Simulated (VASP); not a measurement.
# CdBr2 (Fm-3m) in VASP: G0W0 quasiparticle levels with PBE

Aim: the G0W0 quasiparticle levels of CdBr2 with PBE.

Everything below comes from runs of VASP 6.6.1. Logs are shortened: lines on timing, memory, paths and dates and some standing lists are left out, and cuts for length are marked.

## 1. The cell of the first run

The structure is cubic, space group Fm-3m (No. 225). The conventional cell has a = 6.941 Å, b = 6.941 Å, c = 6.941 Å, α = 90.00°, β = 90.00°, γ = 90.00°. Cd (site symmetry m-3m) has 8 Br at 3.01 Å within 4.0 Å. Within 4.0 Å of Br (site symmetry -43m) lie 4 Cd at 3.01 Å and 6 Br at 3.47 Å.

## 2. G0W0 quasiparticle levels, PBE

POSCAR

```
CdBr2
1.0
    0.0000000000      3.4704294220      3.4704294220
    3.4704294220      0.0000000000      3.4704294220
    3.4704294220      3.4704294220      0.0000000000
Cd Br
1 2
Direct
    0.0000000000      0.0000000000      0.0000000000
    0.2500000000      0.2500000000      0.2500000000
    0.7500000000      0.7500000000      0.7500000000
```

INCAR.step1

```
SYSTEM = CdBr2
PREC     = Accurate       ! precision mode
ENCUT    = 500            ! plane-wave cutoff, eV
EDIFF    = 1E-8           ! SCF threshold, eV
ISMEAR   = 0              ! smearing method
SIGMA    = 0.01           ! smearing width, eV
LREAL    = .FALSE.        ! projectors in reciprocal space
LASPH    = .TRUE.         ! aspherical terms in the spheres
NELM     = 60             ! most SCF steps
ALGO     = Normal         ! electronic algorithm
LWAVE    = .TRUE.         ! write WAVECAR
LCHARG   = .FALSE.        ! write CHGCAR
GGA      = PE             ! functional
```

INCAR.step2

```
SYSTEM = CdBr2
PREC     = Accurate       ! precision mode
ENCUT    = 500            ! plane-wave cutoff, eV
EDIFF    = 1E-8           ! SCF threshold, eV
ISMEAR   = 0              ! smearing method
SIGMA    = 0.01           ! smearing width, eV
LREAL    = .FALSE.        ! projectors in reciprocal space
LASPH    = .TRUE.         ! aspherical terms in the spheres
NELM     = 1              ! most SCF steps
ALGO     = Exact          ! electronic algorithm
LWAVE    = .TRUE.         ! write WAVECAR
LCHARG   = .FALSE.        ! write CHGCAR
GGA      = PE             ! functional
NBANDS   = 148            ! bands
LOPTICS  = .TRUE.         ! frequency-dependent dielectric function
ISTART   = 1
```

INCAR.step3

```
SYSTEM = CdBr2
PREC     = Accurate       ! precision mode
ENCUT    = 500            ! plane-wave cutoff, eV
EDIFF    = 1E-8           ! SCF threshold, eV
ISMEAR   = 0              ! smearing method
SIGMA    = 0.01           ! smearing width, eV
LREAL    = .FALSE.        ! projectors in reciprocal space
LASPH    = .TRUE.         ! aspherical terms in the spheres
ALGO     = EVGW0          ! electronic algorithm
LWAVE    = .FALSE.        ! write WAVECAR
LCHARG   = .FALSE.        ! write CHGCAR
GGA      = PE             ! functional
NELMGW   = 1            
NBANDS   = 148            ! bands
ENCUTGW  = 80.0           ! cutoff of the response function
NOMEGA   = 48             ! frequency points
PRECFOCK = Fast         
ISTART   = 1            
NBANDSGW = 21
```

KPOINTS

```
Automatic mesh
0
G
  6 6 6
  0 0 0
```

Potentials or basis: VASP PAW PBE potentials, release 64 (Cd_GW, Br_GW).

Run with:

```console
cat potpaw_PBE.64/Cd_GW/POTCAR potpaw_PBE.64/Br_GW/POTCAR > POTCAR
cp INCAR.step1 INCAR
mpirun -np 1 vasp_std > vasp.out
cp INCAR.step2 INCAR
mpirun -np 1 vasp_std > vasp.out
cp INCAR.step3 INCAR
mpirun -np 1 vasp_std > vasp.out
```

OUTCAR:

```text
SYSTEM = CdBr2
   PREC = Accurate
   ENCUT = 500
   EDIFF = 1E-8
   ISMEAR = 0
   LREAL = .FALSE.
   LASPH = .TRUE.
   GGA = PE
   NELMGW = 1
   ENCUTGW = 80.0
   PRECFOCK = Fast
   ISTART = 1

 ion  position               nearest neighbor table
   1  0.000  0.000  0.000-   3 3.01   3 3.01   3 3.01   2 3.01   3 3.01   2 3.01   2 3.01   2 3.01

   2  0.250  0.250  0.250-   1 3.01   1 3.01   1 3.01   1 3.01
   3  0.750  0.750  0.750-   1 3.01   1 3.01   1 3.01   1 3.01

  LATTYP: Found a face centered cubic cell.
 ALAT       =     6.9408588440

  Lattice vectors:

 A1 = (   0.0000000000,   3.4704294220,   3.4704294220)
 A2 = (   3.4704294220,   0.0000000000,   3.4704294220)
 A3 = (   3.4704294220,   3.4704294220,   0.0000000000)

Analysis of symmetry for initial positions (statically):
=====================================================================
 Subroutine PRICEL returns:
 Original cell was already a primitive cell.

 Routine SETGRP: Setting up the symmetry group for a
 face centered cubic supercell.

 Subroutine GETGRP returns: Found 48 space group operations
 (whereof 48 operations were pure point group operations)
 out of a pool of 48 trial point group operations.

The static configuration has the point symmetry O_h .

Analysis of symmetry for dynamics (positions and initial velocities):
=====================================================================
 Subroutine PRICEL returns:
 Original cell was already a primitive cell.

 Routine SETGRP: Setting up the symmetry group for a
 face centered cubic supercell.

 Subroutine GETGRP returns: Found 48 space group operations
 (whereof 48 operations were pure point group operations)
 out of a pool of 48 trial point group operations.

The dynamic configuration has the point symmetry O_h .

 Subroutine INISYM returns: Found 48 space group operations
 (whereof 48 operations are pure point group operations),
 and found     1 'primitive' translations

----------------------------------------------------------------------------------------

                                     Primitive cell

  volume of cell :      83.5949

  direct lattice vectors                    reciprocal lattice vectors
     0.000000000  3.470429422  3.470429422    -0.144074389  0.144074389  0.144074389
     3.470429422  0.000000000  3.470429422     0.144074389 -0.144074389  0.144074389
     3.470429422  3.470429422  0.000000000     0.144074389  0.144074389 -0.144074389

  length of vectors
[... 37 lines left out ...]
 Found     16 irreducible k-points:

 Following reciprocal coordinates:
            Coordinates               Weight
  0.000000  0.000000  0.000000      1.000000
  0.166667  0.000000  0.000000      8.000000
  0.333333  0.000000  0.000000      8.000000
  0.500000  0.000000  0.000000      4.000000
  0.166667  0.166667  0.000000      6.000000
  0.333333  0.166667  0.000000     24.000000
[... 8 lines left out ...]
 -0.333333  0.333333  0.166667     24.000000
 -0.333333  0.500000  0.166667     12.000000
   k-points           NKPTS =     16   k-points in BZ     NKDIM =    216   number of bands    NBANDS=    148
   number of dos      NEDOS =    301   number of ions     NIONS =      3
   total plane-waves  NPLWV =  46656
   dimension x,y,z NGX =    36 NGY =   36 NGZ =   36
   dimension x,y,z NGXF=    72 NGYF=   72 NGZF=   72
   ions per type =               1   2
   NGX,Y,Z   is equivalent  to a cutoff of  12.19, 12.19, 12.19 a.u.
   NGXF,Y,Z  is equivalent  to a cutoff of  24.39, 24.39, 24.39 a.u.
 SYSTEM =  CdBr2
   PREC   = accura    normal or accurate (medium, high low for compatibility)
   ISTART =      1    job   : 0-new  1-cont  2-samecut
   ICHARG =      0    charge: 1-file 2-atom 10-const
   ISPIN  =      1    spin polarized calculation?
   LNONCOLLINEAR =      F non collinear calculations
   LSORBIT =      F    spin-orbit coupling
   LASPH  =      T    aspherical Exc in radial PAW
   ENCUT  =  500.0 eV  36.75 Ry    6.06 a.u.   8.95  8.95  8.95*2*pi/ulx,y,z
   NELM   =     60;   NELMIN=  2; NELMDL=  0     # of ELM steps
   EDIFF  = 0.1E-07   stopping-criterion for ELM
   LREAL  =      F    real-space projection
   EDIFFG = 0.1E-06   stopping-criterion for IOM
   NSW    =      0    number of steps for IOM
   IBRION =     -1    ionic relax: 0-MD 1-quasi-New 2-CG
   NFREE  =      0    steps in history (QN), initial steepest desc. (CG)
   ISIF   =      0    stress and relaxation
   ISYM   =      3    0-nonsym 1-usesym 2-fastsym
   POTIM  = 0.5000    time-step for ionic-motion
   TEBEG  =    0.0;   TEEND  =   0.0 temperature during run
   PSTRESS=    0.0 pullay stress
   NELECT =      26.0000    total number of electrons
   NUPDOWN=      -1.0000    fix difference up-down
   EMIN   =  10.00;   EMAX   =-10.00  energy-range for DOS
   EFERMI =   0.00;   METHOD = LEGACY
   ISMEAR =     0;   SIGMA  =   0.01  broadening in eV -4-tet -1-fermi 0-gaus
   EFERMI_NEDOS =   21; number of points for ismear=-14 and -15
   IALGO  =     38    algorithm
   IMIX   =      4    mixing-type and parameters
     AMIX     =   0.40;   BMIX     =  1.00
     AMIX_MAG =   1.60;   BMIX_MAG =  1.00
  volume/ion in A,a.u.               =      27.86       188.04
  Fermi-wavevector in a.u.,A,eV,Ry     =   1.109190  2.096066 16.739290  1.230303
  Thomas-Fermi vector in A             =   2.245727
   LORBIT       =      0    0 simple, 1 ext, 2 COOP (PROOUT), +10 PAW based schemes
   GGA     = PE    functional components
   LHFCALC =     T    Hartree Fock is set to
   PRECFOCK=fast      Normal, Fast or Accurate (Low or Medium for compatibility)
   ENCUT4O =  -1.0   cutoff for four orbital integrals eV
   NKREDX  =     1    reduce k-point grid by
   NKREDY  =     1    reduce k-point grid by
   NKREDZ  =     1    reduce k-point grid by
   AEXX    =    1.0000 exact exchange contribution
   HFSCREEN=    0.0000 screening length (either q_TF or 0.3 A-1)
   HFSCREENC=   0.0000 screening length for correlation (either q_TF or 0.3 A-1)
   ENCUTFOCK=  -1.0 apply spherical cutoff to Coloumb kernel
   IVDW    =     0    specifies the selected vdW correction
   LEPSILON=     F    determine dielectric tensor
   LRPA    =     F    only Hartree local field effects (RPA)
   LRPAFORCE           =     F    calculate RPA forces
   ENCUTGW             =  80.0    cutoff for response function in eV
   ENCUTGWSOFT         =  64.0    soft cutoff for Coulomb kernel in GW response function in eV
   ENCUTLF             =  -1.0    cutoff for local field effects
   NELMGW              =     1    number of iterations in solving QP/BSE equation
   NELMHF              =     1    number of iterations in the inner HF iteration
   NKREDLFX            =     1    NKREDLFY  =   1   NKREDLFZ  =   1
 non-spin polarized calculation
 Gauss-broadening in eV      SIGMA  =   0.01
  energy-cutoff  :      500.00
  volume of cell :       83.59
 maximum number of plane-waves:      2158
  NGX = 20; NGY = 20; NGZ = 20
   NGX = 17   NGY = 17   NGZ = 17
 maximum number of plane-waves:       144
 NGX is ok and might be reduce to    18

 QP shifts <psi_nk| G(iteration)W_0 |psi_nk>: iteration 1
 for sc-GW calculations column KS-energies equals QP-energies in previous step
 and V_xc(KS)=  KS-energies - (<T + V_ion + V_H > + <T+V_H+V_ion>^1  + <V_x>^1)

 k-point   1 :       0.0000    0.0000    0.0000
  band No.  KS-energies  QP-energies   sigma(KS)   V_xc(KS)     V^pw_x(r,r')   Z            occupation Imag(sigma)

      1     -12.8231     -13.0728     -13.9242     -13.5132     -21.9057       0.6075       2.0000       1.4018
      2     -11.4582     -11.6593     -14.7718     -14.4552     -22.3265       0.6353       2.0000       1.1355
      3      -6.1572      -8.0896     -17.9527     -15.1999     -23.0577       0.7020       2.0000       0.2972
      4      -6.1572      -8.0896     -17.9527     -15.1999     -23.0577       0.7020       2.0000       0.2972
      5      -6.1572      -8.0896     -17.9527     -15.1999     -23.0577       0.7020       2.0000       0.2972
      6      -5.9491      -7.9092     -18.2553     -15.4698     -23.2610       0.7037       2.0000       0.2129
[... 388 lines left out ...]
     20      12.0926      12.6042      -8.9569      -9.6127      -4.3780       0.7801       0.0000      -0.2576
     21      13.1319      13.4121      -7.9601      -8.3202      -3.2525       0.7782       0.0000      -0.3489
```

OUTCAR.step1:

```text
SYSTEM = CdBr2
   PREC = Accurate
   ENCUT = 500
   EDIFF = 1E-8
   ISMEAR = 0
   LREAL = .FALSE.
[... 534 lines left out ...]
      0.00000      0.00000      0.00000        -0.000000     -0.000000     -0.000000
      1.73521      1.73521      1.73521         0.000000      0.000000      0.000000
      5.20564      5.20564      5.20564        -0.000000     -0.000000     -0.000000
 -----------------------------------------------------------------------------------
    total drift:                               -0.000000      0.000000      0.000000

  FREE ENERGIE OF THE ION-ELECTRON SYSTEM (eV)
  ---------------------------------------------------
  free  energy   TOTEN  =        -5.7880063628 eV

  energy  without entropy=       -5.7880063628  energy(sigma->0) =       -5.78800636
```

Run time: 43 min. Hardware: 1 thread of Intel Xeon Platinum 8488C (Sapphire Rapids), shared host; peak memory 1.7 GiB.

Results:

```
Quasiparticle gap                                   : 1.20 eV
Least direct quasiparticle gap                      : 2.16 eV
Band gap of the starting levels on the mesh         : 0.30 eV
Least direct gap of the starting levels on the mesh : 1.22 eV
```

Caveat: screening cutoff and mesh are small and nothing is extrapolated, so the quasiparticle values aren't converged.

A closer look at the VASP input:

There is a warning in the output of the VASP run above:

```
Automatic setting of frequency mesh for GW failed. Frequency mesh
properly not suitable for determining QP energies. Consider
increasing number of kpoints.
```

The frequency grid, with NOMEGA = 48 and OMEGAMAX left to VASP, is too coarse for a Kohn–Sham gap of 0.30 eV. The warning speaks of k-points, but it appears when OMEGAMAX/NOMEGA is more than about half the Kohn–Sham gap, and a denser frequency grid ends it on the same k mesh.

The run was repeated with these lines in the INCAR, all else as before:

```
NOMEGA = 224
OMEGAMAX = 30
```

The warning no longer appears. A third run, with NOMEGA = 336, tests whether that is enough.

|  | first run | second run | third run |
| --- | --- | --- | --- |
| quasiparticle gap (eV) | 1.20 | 1.22 | 1.25 |
| least direct quasiparticle gap (eV) | 2.16 | 2.17 | 2.19 |

Here the coarse grid did little harm: the three values of the gap lie within 0.05 eV, and those of the direct gap within 0.03 eV. That could only be known by checking. The k mesh, the bands and the response cutoff are unchanged, so this says nothing about their convergence.

All runs used VASP 6.6.1, the later ones in a build with local bug fixes that don't change this comparison. The second took 34 min on one core of an Intel Xeon 6975P-C, on a shared host.
